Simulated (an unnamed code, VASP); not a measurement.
# ZnSe (Stilleite) in two plane-wave programs, part 2 of 2

One calculation is typed for both programs; each brings its own data sets. How far apart do they land? The cell is taken from a series of runs on this material, whose earlier steps may have relaxed, scaled, displaced or heated it; both programs get it as it stands.

VASP 6.6.1 and the unnamed code.

So far: The starting structure; VASP: zone-centre phonons, LDA.

### 3. The unnamed code: zone-centre phonons, LDA

Level of this step: the unnamed code beside VASP: Kohn-Sham DFT, plane waves, LDA (unnamed code).

The unnamed code runs on its PAW soft_1 files.

The same cell, functional (in two slightly different forms) and mesh now go to the unnamed code, which takes its cutoff from its data sets.

The input, input.yaml:

```yaml
crystal:
  lattice:
    - [0.0, 2.7975248016, 2.7975248016]
    - [2.7975248016, 0.0, 2.7975248016]
    - [2.7975248016, 2.7975248016, 0.0]
  atoms:
    - { symbol: Zn, position: [0.0, 0.0, 0.0] }
    - { symbol: Se, position: [0.25, 0.25, 0.25] }
kpoints:
  mp_grid: { grid: [8, 8, 8] }
hamiltonian:
  xc: lda
  pseudopotentials: { kind: paw, paw: { folder: soft_1 }, xc_functional: pbe }
scf:
  occupations: { method: fixed }
  lower_state_search: "off"
output:
  eigenvalues: true
phonons:
  method: dfpt
  dielectric: true
  rigid_motions: translations
  qmesh: [4, 4, 4]
  temperatures: { t_max: 1000, t_step: 50 }
  qpath:
    path:
      - [[0.0, 0.0, 0.0], [-0.5, -0.5, 0.0], [-0.375, -0.375, 0.25]]
      - [[-0.375, 0.0, 0.375], [0.0, 0.0, 0.0], [0.0, 0.0, 0.5], [-0.5, -0.25, 0.25], [-0.5, -0.5, 0.0]]
    npoints: 10
```

Started as:

```bash
dft run input.yaml --threads 4 --pin off --max-ram 16384MiB --backend cpu --events-out ev --progress --plain --runs-dir out
```

Numbers of over 12 decimals in the logs are rounded to 6 here.

What it wrote:

```text
Warning: phonons: the dynamical matrix that this run interpolates holds no multipole term above the dipole-dipole one, and a site of this crystal is no centre of inversion, so its interpolated transverse optical and acoustic branches and sound speeds can stay off near Gamma, and the density of states and the thermodynamics with them. What a run solves at a wave vector of phonons.qpoints, Gamma apart, where the deck admits one, is free of this, and under fd what a larger phonons.supercell samples
Engine: dft, aarch64-unknown-linux-gnu
Pseudopotentials: kind: paw
Pseudopotential: Zn, paw, valence charge 12, recommended cutoff 420 eV (normal), soft_1/Zn.paw
Pseudopotential: Se, paw, valence charge 16, recommended cutoff 420 eV (normal), soft_1/Se.paw
Functional definition: SPW92
  exchange = slater_x
  correlation = pw_c
Crystal: 2 atoms, lattice volume = 43.788 Å³
Basis set: ecut = 420 eV, 869 PW (Γ), exchange–correlation on 54×54×54 points (8 copies of the dense FFT grid, shifted against one another)
Bands: 18, of which v1, the nominal top of the filled ones, is band 14 counted from 1 (13 counted from 0)
Symmetry: 24 space group operations
k-points: 95 of 512 (irreducible under 4 space group operations, time reversal used)
Non-local potential: Zn, projectors of the file, l = 0: 2, l = 1: 2, l = 2: 3, l = 3: 1
Non-local potential: Se, projectors of the file, l = 0: 2, l = 1: 2, l = 2: 3, l = 3: 1
PAW form: soft (Blöchl's): semilocal exchange-correlation on the pseudo side does not see the compensation charge
PAW frozen core: Zn, regenerated for the run's functional, and the local potential with it (the file was generated under x = pbe(κ = 0.804, μ = 0.219515), c = pbe(β = 0.066725))
PAW frozen core: Se, regenerated for the run's functional, and the local potential with it (the file was generated under x = pbe(κ = 0.804, μ = 0.219515), c = pbe(β = 0.066725))
PAW one-centre angular grid: Zn, 590 points (default); XC on 64 Gauss nodes
PAW one-centre angular grid: Se, 590 points (default); XC on 64 Gauss nodes
Initial density: superposition of atomic densities (chi_scale 0.1, normalization cell, long waves kept (reshape's long-wave potential 0.00 eV rms))
Initial wavefunctions: pseudopotential atomic-orbital guess
Functional: x = slater, c = lda
SCF iter   1: F=—  HF=-8631.206956 eV  |F-HF|=—  |Δ(HF+E_count)|=         —  Δρ=5.95e-2  dr2=9.93e-1  ethr=3.10e-3  ⟨swp⟩=4.3  Hψ=8195  notcnv=0  defer=154
preconditioner: auto → none  [insulator: Δε(μ)=1.161 eV  Ē_g=12.952 eV  n_scr=14 (ndim 8)  ℏωp=23.8 eV  f_vac=0.039  ε∞_Penn≈4.4]
SCF iter   2: F=—  HF=-8630.952702 eV  |F-HF|=—  |Δ(HF+E_count)|=   2.54e-1  Δρ=2.67e-2  dr2=1.93e-1  ethr=3.10e-3  ⟨swp⟩=3.0  Hψ=3764  notcnv=0  defer=170
SCF iter   3: F=—  HF=-8630.866083 eV  |F-HF|=—  |Δ(HF+E_count)|=   8.66e-2  Δρ=1.16e-2  dr2=3.10e-2  ethr=6.89e-4  ⟨swp⟩=2.0  Hψ=3425  notcnv=0  defer=177
SCF iter   4: F=—  HF=-8630.858049 eV  |F-HF|=—  |Δ(HF+E_count)|=   8.03e-3  Δρ=2.76e-3  dr2=1.83e-3  ethr=1.11e-4  ⟨swp⟩=2.2  Hψ=3464  notcnv=0  defer=180
SCF iter   5: F=—  HF=-8630.858335 eV  |F-HF|=—  |Δ(HF+E_count)|=   2.86e-4  Δρ=1.01e-3  dr2=3.05e-4  ethr=6.54e-6  ⟨swp⟩=2.1  Hψ=2780  notcnv=0  defer=182
SCF iter   6: F=—  HF=-8630.858390 eV  |F-HF|=—  |Δ(HF+E_count)|=   5.46e-5  Δρ=6.37e-5  dr2=1.24e-6  ethr=1.09e-6  ⟨swp⟩=2.0  Hψ=3238  notcnv=0  defer=180
SCF iter   7: F=—  HF=-8630.858387 eV  |F-HF|=—  |Δ(HF+E_count)|=   2.25e-6  Δρ=2.37e-5  dr2=2.39e-7  ethr=4.43e-9  ⟨swp⟩=2.0  Hψ=3040  notcnv=0  defer=16
SCF iter   8: F=—  HF=-8630.858387 eV  |F-HF|=—  |Δ(HF+E_count)|=   9.68e-8  Δρ=8.14e-6  dr2=1.47e-8  ethr=8.55e-10  ⟨swp⟩=2.7  Hψ=2996  notcnv=0  defer=16
SCF iter   9: F=—  HF=-8630.858387 eV  |F-HF|=—  |Δ(HF+E_count)|=   3.47e-9  Δρ=5.47e-7  dr2=7.26e-11  ethr=1.00e-12  ⟨swp⟩=7.8  Hψ=12477  notcnv=0
SCF iter  10: F=-8630.858387 eV  HF=-8630.858387 eV  |F-HF|=1.82e-12  |Δ(HF+E_count)|=  4.55e-11  Δρ=4.59e-8  dr2=4.60e-13  ethr=1.00e-12  ⟨swp⟩=6.0  Hψ=8402  notcnv=0
SCF 1 converged in 10 iterations: F = -8630.858387 eV  dr2 = 4.60e-13
  greatest PAW one-centre occupation: 1.000 electrons in one spin orbital (limit 2), on the Se atom at site 1 (counted from 0), in its partial waves of l = 2
DFPT response loops at Γ: preconditioner auto → none (the input reference at scf.mixing.eps_inf says where Resta's filter doesn't serve); β = 0.50; Broyden in place of MSR1
── the response to a field inside a basis, on 10×10×10 k-points: an SCF that follows is theirs, and a resumed run solves both again ──
Bands: 15, of which v1, the nominal top of the filled ones, is band 14 counted from 1 (13 counted from 0)
k-points: 110
Initial density: handed on by an earlier stage of this run
Initial wavefunctions: pseudopotential atomic-orbital guess (no wavefunctions were taken with the density)
Eigensolver: Dense (110 Hₖ)
SCF iter   1: F=—  HF=-8630.858056 eV  |F-HF|=—  |Δ(HF+E_count)|=         —  Δρ=1.32e-4  dr2=3.46e-6  ethr=1.00e-1
preconditioner: auto → none  [insulator: Δε(μ)=1.273 eV  Ē_g=9.623 eV  n_scr=14 (ndim 8)  ℏωp=23.8 eV  f_vac=0.096  ε∞_Penn≈7.1]
SCF iter   2: F=—  HF=-8630.858053 eV  |F-HF|=—  |Δ(HF+E_count)|=   2.01e-6  Δρ=1.30e-4  dr2=3.19e-6  ethr=1.23e-8
[...]
Internal energy: -8630.858387 eV  (E = F + TS)
E sigma→0 (E₀):  -8630.858387 eV
Fermi energy:    6.747246 eV
--- Per-component energies (eV) ---
  E_band       = -389.153152
  E_kinetic    = 260.222007
  E_local      = -4791.248045  (includes V_loc(G=0)·N_el)
  E_nonlocal   = 471.836669
  E_hartree    = 2214.857044
  E_xc         = -162.915125
  E_vxc        = -142.731114  (∫ρ·V_xc dr)
  E_paw        = -3871.159808  (= ΣΔE_a)
  E_vpaw       = -616.946139  (= ΣTr[D̂ρ^β])
  E_aug_tail   = -0.000618  (compensation charges beyond the density's cutoff)
  E_ewald      = -2756.225014
  E_core_change = 3.774503  (= ΣΔE_core)
  E_smearing   = -0.000000  (= −TS)
  E_closure    = -0.000000  (closes the sum)
  Σ components = -8630.858387   (vs F -8630.858387, Δ=0.00e0)
--- Band table (eV; the first three rows and the last of 95) ---
  k-point 0: bands = [... 10 lower, 0.3376, 6.7472, 6.7472, 6.7472, 7.9321, 12.4493, 12.4493, 12.4493]
  k-point 1: bands = [... 10 lower, 0.3359, 5.3417, 6.5821, 6.5821, 8.9641, 12.3892, 12.7170, 12.7170]
  k-point 2: bands = [... 10 lower, 0.3373, 3.5312, 6.2323, 6.2323, 9.4009, 13.1090, 13.1090, 13.2567]
  k-point 94: bands = [... 10 lower, 0.6703, 1.8056, 3.7866, 3.8639, 12.0953, 12.3642, 13.6418, 14.3101]
--- Phonons (Γ-DFPT): 2 representative perturbations + reference, on 95 of 512 k-points (Σ response iterations 7) ---
  k mesh reduced under 4 symmetry operations, with k and −k counted as one. Each operation leaves every solved perturbation unchanged. A smaller set is not considered because the run solves the response to a homogeneous field
  ASR residual: 2.147e-5 → 0.000e0 eV/Å²; symmetrization residual: 3.846e-6 eV/Å²
  ASR residual per site (eV/Å²): 2.15e-5 1.97e-5
  Γ frequencies (cm⁻¹): 0.00 0.00 0.00 212.31 212.31 212.31
  ε∞ (high-frequency dielectric tensor):
        7.554259     0.000000     0.000000
        0.000000     7.554259     0.000000
        0.000000     0.000000     7.554259
  ε⁰ (static dielectric tensor: ions relaxed, cell fixed):
       10.320716     0.000000     0.000000
        0.000000    10.320716     0.000000
        0.000000     0.000000    10.320716
  ε⁰ − ε∞ (ionic part):
        2.766457     0.000000     0.000000
        0.000000     2.766457     0.000000
        0.000000     0.000000     2.766457
  softest optical mode at Γ: 212.31 cm⁻¹; the repairs (sum rule, projections) moved no ω² at Γ by more than (0.43 cm⁻¹)²
  Born effective charges Z* (e; rows j = field, columns β = displacement):
    site 0:
         1.99229    0.00000    0.00000
         0.00000    1.99229   -0.00000
         0.00000   -0.00000    1.99229
    site 1:
        -1.99229   -0.00000   -0.00000
        -0.00000   -1.99229    0.00000
        -0.00000    0.00000   -1.99229
  Z* charge neutrality: 3.864e-4 e pre-enforcement
  solved inside a basis spanned on kpoints, on 10×10×10 k-points transformed towards the longest dipole: ε∞ is read to err by 2.0e-2, Z* by 1.7e-2 e (field_mesh: kpoints solves on kpoints); Z* is corrected for what the basis lacks
  optical modes at Γ without the LO–TO term, one row a degenerate level:
      ω (cm⁻¹)  modes    IR ((D/Å)²/amu)
        212.31      3             7.6806
  optical modes at Γ + LO–TO along q̂ = [1.0000, 0.0000, 0.0000]:
      ω (cm⁻¹)  modes    IR ((D/Å)²/amu)
        212.31      2             5.1204
        248.16      1             2.5602
  optical modes at Γ + LO–TO along q̂ = [0.0000, 1.0000, 0.0000]:
      ω (cm⁻¹)  modes    IR ((D/Å)²/amu)
        212.31      2             5.1204
        248.16      1             2.5602
  optical modes at Γ + LO–TO along q̂ = [0.0000, 0.0000, 1.0000]:
      ω (cm⁻¹)  modes    IR ((D/Å)²/amu)
        212.31      2             5.1204
        248.16      1             2.5602
--- Phonons (arbitrary-q DFPT): 8 irreducible q on the 4×4×4 mesh ---
  q = [0.0000, 0.0000, 0.0000] (star 1, of the zone-centre solve; hermiticity 1.30e-6, symmetrization 6.11e-13): -0.00 -0.00 0.00 212.31 212.31 212.31
  q = [0.0000, 0.0000, 0.2500] (star 8, 2 solved perturbations on 288 of 512 k-point pairs; hermiticity 1.04e-6, symmetrization 1.98e-12): 44.48 44.48 113.75 212.42 212.42 237.50
  q = [0.0000, 0.0000, -0.5000] (star 4, 2 solved perturbations on 150 of 512 k-point pairs; hermiticity 3.49e-7, symmetrization 1.47e-12): 55.10 55.10 173.21 213.88 213.88 214.98
  q = [0.0000, 0.2500, 0.2500] (star 6, 4 solved perturbations in 528 linear systems a pass and spin channel, the states on 164 of 512 k-point pairs; hermiticity 2.09e-6, symmetrization 8.34e-13): 61.47 61.47 116.04 212.69 212.69 238.85
  q = [0.0000, 0.2500, -0.5000] (star 24, 4 solved perturbations in 1600 linear systems a pass and spin channel, the states on 512 of 512 k-point pairs; hermiticity 1.22e-6, symmetrization 5.19e-13): 68.08 88.19 159.97 208.14 214.23 225.93
  q = [0.0000, 0.2500, -0.2500] (star 12, 4 solved perturbations in 904 linear systems a pass and spin channel, the states on 288 of 512 k-point pairs; hermiticity 9.64e-7, symmetrization 4.32e-13): 62.34 88.41 144.03 209.38 212.32 230.13
  q = [0.0000, -0.5000, -0.5000] (star 3, 4 solved perturbations in 308 linear systems a pass and spin channel, the states on 95 of 512 k-point pairs; hermiticity 2.69e-6, symmetrization 3.85e-13): 71.29 71.29 195.71 201.61 216.50 216.50
  q = [0.2500, -0.5000, -0.2500] (star 6, 4 solved perturbations in 502 linear systems a pass and spin channel, the states on 164 of 512 k-point pairs; hermiticity 2.28e-6, symmetrization 5.34e-13): 84.17 95.05 181.58 182.05 217.98 227.88
  sum rule: each row above includes the acoustic sum rule's correction from the zone centre's row sums; it moved no ω² by more than (0.30 cm⁻¹)²
  mesh force constants: q→R imaginary residual 1.69e-18; ASR residual 2.147e-5 → 0.000e0 eV/Å²; symmetrization residual 5.329e-15 eV/Å²
  interpolated dispersion: 63 rows × 6 modes
  density of states and harmonic sums: on the 20×20×20 q-mesh, interpolated from the force constants of a 4×4×4 supercell (with the dipole–dipole term)
  largest difference from the sums on the solved wave vectors: F 1.14e-2 eV, S 1.54e-5 and C_V 4.00e-6 eV/K
  zero-point energy: 0.058293 eV/cell   skipped modes (ω ≤ 0): 3   left out of the sums: 6.25e-5 of the cell's modes: C_V's classical limit lies that fraction below 3 k_B per atom; for a crystal, a wire or a layer, F and S can be off by more, and a phonons.interpolated_qmesh denser along its periods is the remedy for the sampling
[key lines of the parts left out:]
SCF converged after 10 iterations
Free energy (F): -8630.858387 eV
```

Elapsed: 2.3 min, on 4 threads of Arm Neoverse V1, shared host; peak memory 1.3 GiB.

### 4. Comparison

Known differences besides the potentials themselves: fixed occupations in the unnamed code, narrow Gaussian smearing in VASP; VASP's run holds the zone centre alone; VASP's response is taken on the typed mesh, the unnamed code refines its own for the field response alone; the data sets hold 28 valence electrons in the unnamed code (on its PAW soft_1 files) and 18 in VASP; the cutoff is 420 eV in the unnamed code and 500 eV in VASP; VASP's log shows a relativistic correction to its local exchange, the unnamed code's none. Total energies have different zeros and are not compared.

Compared:

| quantity | unnamed code | VASP | difference |
| --- | --- | --- | --- |
| ε∞ xx | 7.55 | 8.19 | -7.73 % |
| ε∞ yy | 7.55 | 8.19 | -7.73 % |
| ε∞ zz | 7.55 | 8.19 | -7.73 % |
| Born charge of Zn1 (mean of the diagonal) (e) | 1.99 | 2.03 | -0.04 |
| Born charge of Se2 (mean of the diagonal) (e) | -1.99 | -2.03 | +0.04 |
| optical mode 1 to 3 (cm⁻¹) | 212.3 | 213.7 | -0.63 % |

Modes are paired by rising frequency, not by their patterns, so a pair may set unlike modes beside each other; they are those without the splitting of longitudinal modes.

### 5. Further runs

Further runs change the set-up of one program: the unnamed code's method, potentials or start, or VASP's data sets, cutoff or form of LDA. The table gives the unnamed code less VASP for each quantity, since a change that brings one quantity closer may part another.

```csv
run,ε∞ xx (%),ε∞ yy (%),ε∞ zz (%),optical mode 1 to 3 (%),Born charge of Zn1 (mean of the diagonal) (e),Born charge of Se2 (mean of the diagonal) (e)
as above,-7.7,-7.7,-7.7,-0.63,-0.038,0.038
VASP with the data sets Zn_sv_GW and Se and a cutoff of 600 eV,-8.5,-8.5,-8.5,-0.035,-0.041,0.041
```

### 6. Results

```yaml
difference_in_eps_infinity_xx_zone_centre_phonons_lda: -7.7 %
```

What this shows: The difference in ε∞ xx is -7.7 % (zone-centre phonons, LDA), beyond the 5 % picked in this series as the mark of a large difference. The data sets hold unlike numbers of valence electrons (28 in the unnamed code and 18 in VASP), so part of the differences may come from the potentials. Zone-centre phonons, LDA, VASP with the data sets Zn_sv_GW and Se and a cutoff of 600 eV: the difference in optical mode 1 to 3 goes from -0.63 to -0.035 %. Such differences can come from data sets, numerical settings and the points named under the comparisons, not from the functional's error against experiment.

### A fault in the set-up: too coarse a k mesh for the dielectric tensor

The main run discussed here is shown in an earlier part, not in this one.

The dielectric tensor of VASP's phonon run of ZnSe at LDA with ENCUT = 500 comes from a 8×8×8 mesh. It converges far more slowly with the k mesh than the energy does, because the transitions with the least energy weigh most and often lie in a small part of the zone. VASP doesn't warn of that, so only denser meshes can show it.

The rerun has a denser mesh (without the modes, to save time). Changes to INCAR:

```diff
-IBRION = 8
-KPAR = 2
+KPAR = 8
```

KPOINTS:

```
Automatic mesh
0
Gamma
24 24 24
0 0 0
```

KPAR shares the k points among the ranks. The runs of the test:

| run | k mesh | ε∞ xx | Born charge xx of the first Zn (e) | Born charge xx of the first Se (e) |
| --- | --- | --- | --- | --- |
| first run | 8×8×8 | 8.187 | 2.031 | -2.031 |
| the same again | 8×8×8 | 8.187 | 2.031 | -2.031 |
| test | 12×12×12 | 7.578 | 1.994 | -1.994 |
| test | 16×16×16 | 7.485 | 1.991 | -1.991 |
| rerun | 24×24×24 | 7.461 | 1.990 | -1.990 |

The last two rows agree within 0.025 in ε∞ and 0.001 e, so these results are converged in this setting to about that. The first run was on 2 MPI ranks of Intel Xeon at 2.80GHz (Skylake/Cascade Lake), shared host. The new runs used another build of VASP 6.6.1, on 8 MPI ranks of AMD EPYC (Zen 3) in a virtual machine, shared host.

The same test was made on these other runs of the study:

| run | quantity | first | rerun |
| --- | --- | --- | --- |
| LDA phonon run, Zn_sv_GW + Se, rerun on 16×16×16 | Born charge xx of the first Zn (e) | 2.033 | 1.987 |
|  | Born charge xx of the first Se (e) | -2.033 | -1.987 |

ε∞ xx goes from 8.187 to 7.461 (-8.9 %). These values supersede the first ones. Other numbers and conclusions that rest on the first run may be off too.

Beside the unnamed code, whose run is unchanged and keeps its own mesh (differences are the unnamed code less VASP):

| quantity | unnamed code | VASP, first | VASP, rerun | difference, first | difference, rerun |
| --- | --- | --- | --- | --- | --- |
| ε∞ xx, LDA phonon run, Zn + Se | 7.554 | 8.187 | 7.461 | -0.633 | +0.093 |
| mean Born charge of the first Zn (e), LDA phonon run, Zn + Se | 1.992 | 2.031 | 1.990 | -0.038 | +0.002 |
| mean Born charge of the first Se (e), LDA phonon run, Zn + Se | -1.992 | -2.031 | -1.990 | +0.038 | -0.002 |
| mean Born charge of the first Zn (e), LDA phonon run, Zn_sv_GW + Se | 1.992 | 2.033 | 1.987 | -0.041 | +0.006 |
| mean Born charge of the first Se (e), LDA phonon run, Zn_sv_GW + Se | -1.992 | -2.033 | -1.987 | +0.041 | -0.006 |

The rerun lies closer to the unnamed code in every row, so VASP's set-up was at least part of the first difference there.

[Lines on the potential files, build, host, timing and source positions are cut from VASP's logs without a mark.]

[Logs are printed without paths, hosts, clocks, repeated set-up lines and the standing remarks that a program may print on its own settings, such as how far it seeks lower states.]

[Hosts, paths, dates, database ids (printed as entryN), source tags and the programs' standing remarks are cut or masked in the printed files.]

[VASP runs that did not converge can be left out without a line of their own.]
